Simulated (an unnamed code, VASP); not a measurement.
# WS2 (Tungstenite): VASP beside the unnamed code, part 2 of 2

Aim: how closely do two programs agree when they are given the same cell, functional and k mesh? The cell is taken from a series of runs on this material, whose earlier steps may have relaxed, scaled, displaced or heated it; both programs get it as it stands.

VASP 6.6.1 and the unnamed code.

So far: The structure; VASP: G0W0 gap, HSE06 form with 90 % exact exchange, screening 0.2078 1/A.

### 3. The unnamed code: G0W0 gap, HSE06 form with 90 % exact exchange, screening 0.2078 1/A

Level of this step: the unnamed code beside VASP: G0W0 on Kohn-Sham DFT, plane waves, HSE06 form with 90 % exact exchange, screening 0.2078 1/A (unnamed code).

The unnamed code runs on its PAW soft_1 files.

The same cell, functional and mesh now go to the unnamed code, which takes its cutoff from its data sets.

input.yaml

```yaml
crystal:
  lattice:
    - [3.1532, 0.0, 0.0]
    - [-1.5766, 2.7307513032, 0.0]
    - [0.0, 0.0, 12.323]
  atoms:
    - { symbol: W, position: [0.3333333333, 0.6666666667, 0.25] }
    - { symbol: W, position: [0.6666666667, 0.3333333333, 0.75] }
    - { symbol: S, position: [0.3333333333, 0.6666666667, 0.6225] }
    - { symbol: S, position: [0.6666666667, 0.3333333333, 0.1225] }
    - { symbol: S, position: [0.3333333333, 0.6666666667, 0.8775] }
    - { symbol: S, position: [0.6666666667, 0.3333333333, 0.3775] }
kpoints:
  mp_grid: { grid: [6, 6, 2] }
hamiltonian:
  xc:
    exchange: pbe
    correlation: pbe
    exx: { coeff: 0.9, omega: 0.2078 }
  pseudopotentials: { kind: paw, paw: { folder: soft_1 } }
scf:
  occupations: { method: fixed }
gw:
  n_empty_bands: 442
  ecut_chi: 150.0
  qp_bands: [v2, c2]
  qp_kpoints: band_edges
  screening: { model: contour_deformation }
```

Command:

```bash
> dft run input.yaml --threads 4 --pin off --max-ram 138240MiB --backend cuda --events-out ev --progress --plain --runs-dir out --devices 1 --max-vram 26GiB
```

Numbers of over 12 decimals in the logs are rounded to 6 here.

The program printed:

```text
GPUs: using 1 of 1 available (devices: 1).
Engine: dft, x86_64-unknown-linux-gnu
Pseudopotentials: kind: paw
Pseudopotential: W, paw, valence charge 14, recommended cutoff 420 eV (normal), soft_1/W.paw
Pseudopotential: S, paw, valence charge 6, recommended cutoff 420 eV (normal), soft_1/S.paw
Functional definition: unnamed
  parameter a_1 = 0.9
  parameter omega_1 = 0.2078/angstrom
  exchange = pbe_x + (-a_1)*pbe_x_sr(omega_1) + a_1*exact_x_sr(omega_1)
  correlation = pbe_c
davidson cushion auto → on  (no smearing: the cushion is to keep the highest requested band from converging to the state above it; pin scf.eigensolver.cushion to override)
device memory: the entry about to start is reckoned to put 1.1 GiB on a device that reports 63.7 GiB free (of which the cap on the GPU budget leaves the run 26.0 GiB)
GPU FFT provider: cuFFT
GPU libraries: cuBLAS 13.8.2, cuFFT 12.4.0, cuSOLVER 12.3.4
Crystal: 6 atoms, lattice volume = 106.108 Å³
Basis set: ecut = 420 eV, 2057 PW (Γ)
Bands: 32, of which v1, the nominal top of the filled ones, is band 26 counted from 1 (25 counted from 0)
Symmetry: 24 space group operations
Space group: P63/mmc (ITA 194), of the structure as read, at distance tolerance 4.7e-5 Å
k-points: 14 of 72
Non-local potential: W, projectors of the file, l = 0: 3, l = 1: 2, l = 2: 2, l = 3: 1
Non-local potential: S, projectors of the file, l = 0: 2, l = 1: 2, l = 2: 1
PAW form: soft (Blöchl's): semilocal exchange-correlation on the pseudo side does not see the compensation charge
PAW frozen core: W, regenerated for the run's functional, and the local potential with it (the file was generated under x = pbe(κ = 0.804, μ = 0.219515), c = pbe(β = 0.066725))
PAW frozen core: S, regenerated for the run's functional, and the local potential with it (the file was generated under x = pbe(κ = 0.804, μ = 0.219515), c = pbe(β = 0.066725))
PAW one-centre angular grid: W, 590 points (default); XC on 64 Gauss nodes
PAW one-centre angular grid: S, 110 points (default); XC on 64 Gauss nodes
Initial density: superposition of atomic densities (chi_scale 0.1, normalization cell, long waves kept (reshape's long-wave potential 0.03 eV rms))
Initial wavefunctions: pseudopotential atomic-orbital guess
GPU buffer pool allocated for 51840 grid points (all kernels)
GPU transforms: local potential and band sums: pruned to the plane-wave sphere, on 24×24×90
Functional: x = pbe(κ = 0.804, μ = 0.219515), c = pbe(β = 0.066725), warm-up for x = pbe(κ = 0.804, μ = 0.219515) + 0.9 (exact − pbe) at short range (hse, ω = 0.2078 Å⁻¹), c = pbe(β = 0.066725)
SCF iter   1: F=—  HF=-24385.857701 eV  |F-HF|=—  |Δ(HF+E_count)|=         —  Δρ=4.71e-2  dr2=2.99e0  ethr=1.00e-1  ⟨swp⟩=3.9  Hψ=1370  notcnv=0
preconditioner: auto → none  [insulator: Δε(μ)=0.912 eV  Ē_g=8.801 eV  n_scr=26 (ndim 8)  ℏωp=21.6 eV  f_vac=0.001]
SCF iter   2: F=—  HF=-24385.012408 eV  |F-HF|=—  |Δ(HF+E_count)|=   8.45e-1  Δρ=1.79e-2  dr2=3.33e-1  ethr=5.74e-3  ⟨swp⟩=3.3  Hψ=1279  notcnv=0
SCF iter   3: F=—  HF=-24385.055020 eV  |F-HF|=—  |Δ(HF+E_count)|=   4.26e-2  Δρ=1.40e-2  dr2=5.94e-1  ethr=6.41e-4  ⟨swp⟩=4.3  Hψ=1261  notcnv=0  defer=1
SCF iter   4: F=—  HF=-24384.968920 eV  |F-HF|=—  |Δ(HF+E_count)|=   8.61e-2  Δρ=7.28e-3  dr2=6.02e-2  ethr=6.41e-4  ⟨swp⟩=3.4  Hψ=1170  notcnv=0
iter 5 solved again at ethr=5.55e-6 eV; its pass at ethr=1.16e-4 eV (dr2=2.89e-3 eV) is discarded
SCF iter   5: F=—  HF=-24384.961472 eV  |F-HF|=—  |Δ(HF+E_count)|=   7.45e-3  Δρ=1.57e-3  dr2=2.64e-3  ethr=5.55e-6  ⟨swp⟩=3.1  Hψ=2086  notcnv=0
eigensolver tolerance schedule: the retry pair's looser diagonalisation over-reported the residual by 0.10 of it (diagonalisation noise at 0.10 of the residual, at the tolerance the schedule requests for it); recorded, not acted on — ethr = c·dr2/N_el stays at c = 1.0e-1
SCF iter   6: F=-24384.961313 eV  HF=-24384.961305 eV  |F-HF|=7.62e-6  |Δ(HF+E_count)|=   1.67e-4  Δρ=2.17e-4  dr2=1.75e-5  ethr=5.07e-6  ⟨swp⟩=3.0  Hψ=1086  notcnv=0
SCF 1 stopped early in 6 iterations: F = -24384.961313 eV  dr2 = 1.75e-5
  greatest PAW one-centre occupation: 0.999 electrons in one spin orbital (limit 2), on the W atom at site 1 (counted from 0), in its partial waves of l = 0
device memory: the entry about to start is reckoned to put 1.4 GiB (of the 1.5 GiB reckoned in all, the device holds 0.1 GiB already) on a device that reports 63.6 GiB free (of which the cap on the GPU budget leaves the run 25.9 GiB)
GPU FFT provider: cuFFT
GPU libraries: cuBLAS 13.8.2, cuFFT 12.4.0, cuSOLVER 12.3.4
Initial density: handed on by an earlier stage of this run
Initial wavefunctions: those handed on with the density
GPU buffer pool allocated for 51840 grid points (all kernels)
GPU transforms: local potential and band sums: pruned to the plane-wave sphere, on 24×24×90
[...]
Frozen-core exchange: fock
SCF iter   1: F=—  HF=-24400.596754 eV  |F-HF|=—  |Δ(HF+E_count)|=         —  Δρ=4.47e-5  dr2=5.51e-7  ethr=1.82e-7  ⟨swp⟩=3.1  Hψ=1044  notcnv=0
preconditioner: auto → none  [insulator: Δε(μ)=3.140 eV  Ē_g=13.674 eV  n_scr=26 (ndim 8)  ℏωp=21.6 eV  f_vac=0.015]
SCF iter   2: F=—  HF=-24400.596755 eV  |F-HF|=—  |Δ(HF+E_count)|=   6.03e-7  Δρ=2.53e-5  dr2=1.95e-7  ethr=7.45e-10  ⟨swp⟩=4.3  Hψ=1461  notcnv=0  defer=1
[...]
Exchange-term sweep: 11 of 14 (spin, k) points
Exchange-term sweep: 12 of 14 (spin, k) points
Exchange-term sweep: 13 of 14 (spin, k) points
Exchange-term sweep: 14 of 14 (spin, k) points
G₀W₀ screening: q 1/14
[... further progress lines ...]
hybrid SCF converged: 3 outer / 16 inner (+6 warm-up), last move |dexx| = 2.62e-6 eV, tail = 3.19e-7 eV
Stability not checked: this state was not tested for a lower state beside it, because the functional holds exact exchange (a hybrid, or Hartree-Fock), whose exchange loop this test does not read (fock_operator; see scf.lower_state_search)
Free energy (F): -24400.596756 eV
Frozen-core exchange: fock
Harris-Foulkes:  -24400.596756 eV  (|F-HF|=5.93e-8)
Internal energy: -24400.596756 eV  (E = F + TS)
E sigma→0 (E₀):  -24400.596756 eV
Fermi energy:    10.384519 eV
--- Per-component energies (eV) ---
  E_band       = -692.789077
  E_kinetic    = 1253.503146
  E_local      = -3345.623118  (includes V_loc(G=0)·N_el)
  E_nonlocal   = 95.227014
  E_hartree    = 1380.757424
  E_xc         = -248.538568
  E_vxc        = -219.159124  (∫ρ·V_xc dr)
  E_exx        = -455.842479  (= α·E_x^exact, valence–valence)
  E_paw        = -19783.652969  (= ΣΔE_a)
  E_vpaw       = -326.554280  (= ΣTr[D̂ρ^β])
  E_aug_tail   = 0.000301  (compensation charges beyond the density's cutoff)
  E_ewald      = -3274.764942
  E_core_change = -21.662564  (= ΣΔE_core)
  E_smearing   = -0.000000  (= −TS)
  E_closure    = -0.000000  (closes the sum)
  Σ components = -24400.596756   (vs F -24400.596756, Δ=3.64e-12)
--- Band table (eV; the first three rows and the last of 14) ---
  k-point 0: bands = [... 22 lower, 7.3815, 7.7363, 8.8213, 10.3845, 15.3458, 15.3458, 15.5345]
  k-point 1: bands = [... 22 lower, 7.3403, 7.3403, 9.8989, 9.8989, 15.4444, 15.4444, 15.4444]
  k-point 2: bands = [... 22 lower, 6.8836, 7.8288, 8.6776, 9.2817, 14.3410, 14.8735, 15.1232]
  k-point 13: bands = [... 22 lower, 5.6525, 5.6525, 9.8078, 9.8078, 13.5317, 13.5317, 15.8647]
  guard bands above this table: 3 of the run's 32 bands. The solve was not asked for them (output.publish_guard_bands: true or output.eigenvalues: true publishes all)
--- G₀W₀: contour deformation, 6 samples at zero and on the imaginary axis and 2 off it, 72 q-points, 442 empty bands' worth ---
  eigenvalues of the whole cell's RPA ε∞ on this k-mesh (on a slab, of 1 + 4πα/V) = 3.7042, 7.3276, 7.3276; static W/v taken at q = 0 is 0.145408
  bands read: the sum over 468 bands ends inside a degenerate multiplet in 1 slot, whose members it reads at an even weight; the widest, k=0: bands 468 to 469 (counted from 1) at 1/2 each
  gw.qp_kpoints: band_edges: 10 of 14 stored k-points solved, in 1 pass; an edge of the gap read off the rows below is read off those points alone
    valence top: of the k-points left out ik 6 came nearest to being solved in a further pass, in band 26 (counted from 1, as in the quasiparticle table): it holds the edge there only if its correction is more favourable than any solved in that band by at least 1.956 eV; those differ by 0.463 eV
    conduction bottom: of the k-points left out ik 4 came nearest to being solved in a further pass, in band 27 (counted from 1, as in the quasiparticle table): it holds the edge there only if its correction is more favourable than any solved in that band by at least 0.601 eV; those differ by 0.447 eV
    ik  band        ε_KS         Σx   Σc(E_QP)       V_xc       Z   E_QP_lin       E_QP  E_QP is
     0    25      8.8213   -18.3612     0.8279   -18.3619  0.8249     9.6459     9.6499  root
     0    26     10.3845   -19.5279     0.5188   -19.6372  0.8291    11.0110    11.0127  root
     0    27     15.3458   -13.3778    -3.8045   -16.5423  0.8213    14.7089    14.7059  root
     0    28     15.3458   -13.3778    -3.8045   -16.5423  0.8213    14.7089    14.7059  root
     1    25      9.8989   -19.2172     0.6766   -19.2631  0.8288    10.6190    10.6215  root
     1    26      9.8989   -19.2172     0.6766   -19.2631  0.8288    10.6190    10.6215  root
     1    27     15.4444   -13.3532    -3.9017   -16.5715  0.8228    14.7644    14.7610  root
     1    28     15.4444   -13.3532    -3.9017   -16.5715  0.8228    14.7644    14.7610  root
     2    25      8.6776   -18.8181     0.8928   -18.8329  0.8235     9.5804     9.5852  root
     2    26      9.2817   -19.1599     0.7647   -19.1984  0.8266    10.0816    10.0849  root
     2    27     14.3410   -12.5892    -3.7229   -15.7660  0.8305    13.7968    13.7949  root
     2    28     14.8735   -13.4728    -3.7927   -16.6777  0.8244    14.2880    14.2856  root
     3    25      9.1251   -19.1566     0.8370   -19.1719  0.8260     9.9734     9.9773  root
     3    26      9.1251   -19.1566     0.8370   -19.1719  0.8260     9.9734     9.9773  root
     3    27     14.7007   -12.9451    -3.7883   -16.1532  0.8275    14.1227    14.1205  root
     3    28     14.7007   -12.9451    -3.7883   -16.1532  0.8275    14.1227    14.1205  root
     8    25      8.3113   -19.2102     0.9590   -19.2058  0.8220     9.2603     9.2659  root
     8    26      8.3257   -19.2361     0.9485   -19.2537  0.8212     9.2860     9.2918  root
     8    27     13.5257   -12.2859    -3.5719   -15.4385  0.8358    13.1074    13.1064  root
     8    28     14.6697   -13.4671    -3.8783   -16.7609  0.8258    14.0874    14.0851  root
     9    25      8.3273   -19.2334     0.9526   -19.2392  0.8217     9.2800     9.2857  root
     9    26      8.3273   -19.2334     0.9526   -19.2392  0.8217     9.2800     9.2857  root
     9    27     14.0562   -12.7691    -3.6987   -15.9789  0.8323    13.5687    13.5673  root
     9    28     14.0562   -12.7691    -3.6987   -15.9789  0.8323    13.5687    13.5673  root
[...]
12    25      9.6893   -18.1792     0.3440   -18.3617  0.8315    10.2146    10.2158  root
    12    26      9.9428   -18.6105     0.2886   -18.8249  0.8313    10.4448    10.4459  root
    12    27     13.5316   -15.2962    -3.5119   -18.5714  0.8280    13.2951    13.2947  root
    12    28     13.5316   -15.2962    -3.5119   -18.5714  0.8280    13.2951    13.2947  root
    13    25      9.8078   -18.3638     0.3154   -18.5621  0.8315    10.3204    10.3215  root
    13    26      9.8078   -18.3638     0.3154   -18.5621  0.8315    10.3204    10.3215  root
    13    27     13.5317   -15.2990    -3.5119   -18.5741  0.8280    13.2953    13.2949  root
    13    28     13.5317   -15.2990    -3.5119   -18.5741  0.8280    13.2953    13.2949  root
```

Wall time 62 s (1 × NVIDIA H100 80GB HBM3 (shared by up to 3 runs) with 4 threads of AMD EPYC 7R13 (Zen 3), shared host); peak memory 2.1 GiB.

### 4. Side by side

Known differences besides the potentials themselves: exact exchange at q = 0 is treated differently, which shows on coarse meshes; VASP keeps PBE cores, the unnamed code makes them for the functional; fixed occupations in the unnamed code, narrow Gaussian smearing in VASP; the cutoff is 420 eV in the unnamed code and 340 eV in VASP; the unnamed code integrates over frequency by contour deformation, VASP on a grid of NOMEGA points; the unnamed code's G0W0 levels solve the quasiparticle equation, VASP's are linearised. Total energies have different zeros and are not compared.

Compared:

| quantity | unnamed code | VASP | difference |
| --- | --- | --- | --- |
| G0W0 gap on the mesh (eV) | 2.09 | 1.66 | +0.43 |
| Kohn-Sham gap under it (eV) | 3.14 | 1.52 | +1.62 |

VASP's log warns that its frequency grid doesn't suit quasiparticle energies on this mesh.

### 5. Summary of results

```
difference in G0W0 gap on the mesh (G0W0 gap, HSE06 form with 90 % exact exchange, screening 0.2078 1/A) : 0.43 eV
```

In words: The difference in G0W0 gap on the mesh is 0.43 eV (G0W0 gap, HSE06 form with 90 % exact exchange, screening 0.2078 1/A). What causes the difference of the G0W0 gap, HSE06 form with 90 % exact exchange, screening 0.2078 1/A pair stays open here. How closely two codes agree says nothing of how well the functional describes the real material.

### Correction: the share of exact exchange, and the frequency grid

This part doesn't show the input or log of the run discussed here.

The two programs did not start from the same functional. The comparison was meant to have 90 % exact exchange, as the headings say and as the unnamed code was given, but the INCAR of VASP's G0W0 run has AEXX = 0.25. That is a valid input, so VASP had no reason to object, and the first comparison says nothing about the programs. The ground state, the empty bands and the GW step all have to be run again with the right share.

The frequency grid needs mending too. The log has this warning:

```text
 -----------------------------------------------------------------------------
|                                                                             |
|           W    W    AA    RRRRR   N    N  II  N    N   GGGG   !!!           |
|           W    W   A  A   R    R  NN   N  II  NN   N  G    G  !!!           |
|           W    W  A    A  R    R  N N  N  II  N N  N  G       !!!           |
|           W WW W  AAAAAA  RRRRR   N  N N  II  N  N N  G  GGG   !            |
|           WW  WW  A    A  R   R   N   NN  II  N   NN  G    G                |
|           W    W  A    A  R    R  N    N  II  N    N   GGGG   !!!           |
|                                                                             |
|     Automatic setting of frequency mesh for GW failed. Frequency mesh       |
|     properly not suitable for determining QP energies. Consider             |
|     increasing number of kpoints.                                           |
|                                                                             |
 -----------------------------------------------------------------------------
```

NOMEGA = 64 has to cover frequencies up to 248 eV, and near 10 eV its points are 0.76 eV apart. Its first step, 0.86 eV, is too large beside a starting gap of 1.52 eV. The warning suggests more k points, but the grid itself can be refined on the same mesh. Unless CSHIFT is set, fewer frequencies also mean a wider broadening of the response, and a wide broadening shifts the quasiparticle levels.

The rerun takes more frequencies, sets the end of the grid's dense part (OMEGAMAX), and fixes CSHIFT so that grid and broadening can be tested one at a time. After a fresh ground state and empty bands, the GW step runs with these changes:

```diff
-AEXX = 0.25
+AEXX = 0.9
-HFSCREEN = 0.2
+HFSCREEN = 0.2078
-NOMEGA = 64
+NOMEGA = 384
+MAXMEM = 1400
+OMEGAMAX = 30
+CSHIFT = 0.2
```

MAXMEM only caps each rank's memory. Started by `mpirun -np 8 vasp_std`, it gives these band edges in OUTCAR:

```text
 k-point   1 :       0.0000    0.0000    0.0000
  band No.  KS-energies  QP-energies   sigma(KS)   V_xc(KS)     V^pw_x(r,r')   Z            occupation Imag(sigma)
    ...
     26       6.4019       7.0867     -15.4984     -16.3229     -16.2122       0.8306       2.0000       0.0062
    ...
 k-point   5 :       0.1667    0.1667    0.0000
  band No.  KS-energies  QP-energies   sigma(KS)   V_xc(KS)     V^pw_x(r,r')   Z            occupation Imag(sigma)
    ...
     27       9.5821       9.1873     -13.1256     -12.6530      -9.4976       0.8353       0.0000      -0.0300
```

The series that tests it:

| run | NOMEGA | OMEGAMAX (eV) | CSHIFT (eV) | spacing near 10 eV (eV) | grid warning | gap (eV) |
| --- | --- | --- | --- | --- | --- | --- |
| first run | 64 | default | default | 0.76 | yes | 1.659 |
| with AEXX mended | 64 | default | default | 1.33 | no | 2.172 |
| test | 192 | 30 | 0.4 | 0.30 | no | 2.109 |
| test | 192 | 30 | 0.2 | 0.30 | no | 2.103 |
| rerun | 384 | 30 | 0.2 | 0.15 | no | 2.101 |

Doubling the grid from 192 to 384 points moves the gap by 2 meV, and the warning is gone. Halving the broadening from 0.4 to 0.2 eV moves it by 6 meV. So the frequency integration is now good to about 0.02 eV. The first run was on 8 MPI ranks of AMD EPYC 7R43 (Zen 3), shared host. The new runs used another build of VASP 6.6.1, on 8 MPI ranks of AMD EPYC (Zen 3) in a virtual machine, shared host.

The quasiparticle gap on this mesh is 2.10 eV, not 1.66 eV: the first set-up put it 0.44 eV (21 %) too low. The reruns keep the bands, response cutoff and k mesh of the first, so they say nothing about convergence in those.

Beside the unnamed code, whose run is unchanged:

| quantity (eV) | unnamed code | VASP, first | VASP, rerun | difference, first | difference, rerun |
| --- | --- | --- | --- | --- | --- |
| G0W0 gap | 2.09 | 1.66 | 2.10 | +0.43 | -0.01 |
| starting gap | 3.14 | 1.52 | 3.15 | +1.62 | -0.01 |

The two programs' G0W0 gaps were 0.43 eV apart, and now are 0.01 eV apart. Most of the first difference came from VASP's set-up.

[Lines on the potential files, build, host, timing and source positions are cut from VASP's logs without a mark.]

[Logs are printed without paths, hosts, clocks, repeated set-up lines and the standing remarks that a program may print on its own settings, such as how far it seeks lower states.]

[Hosts, paths, dates, database ids (printed as entryN), source tags and the programs' standing remarks are cut or masked in the printed files.]

[VASP runs that did not converge can be left out without a line of their own.]
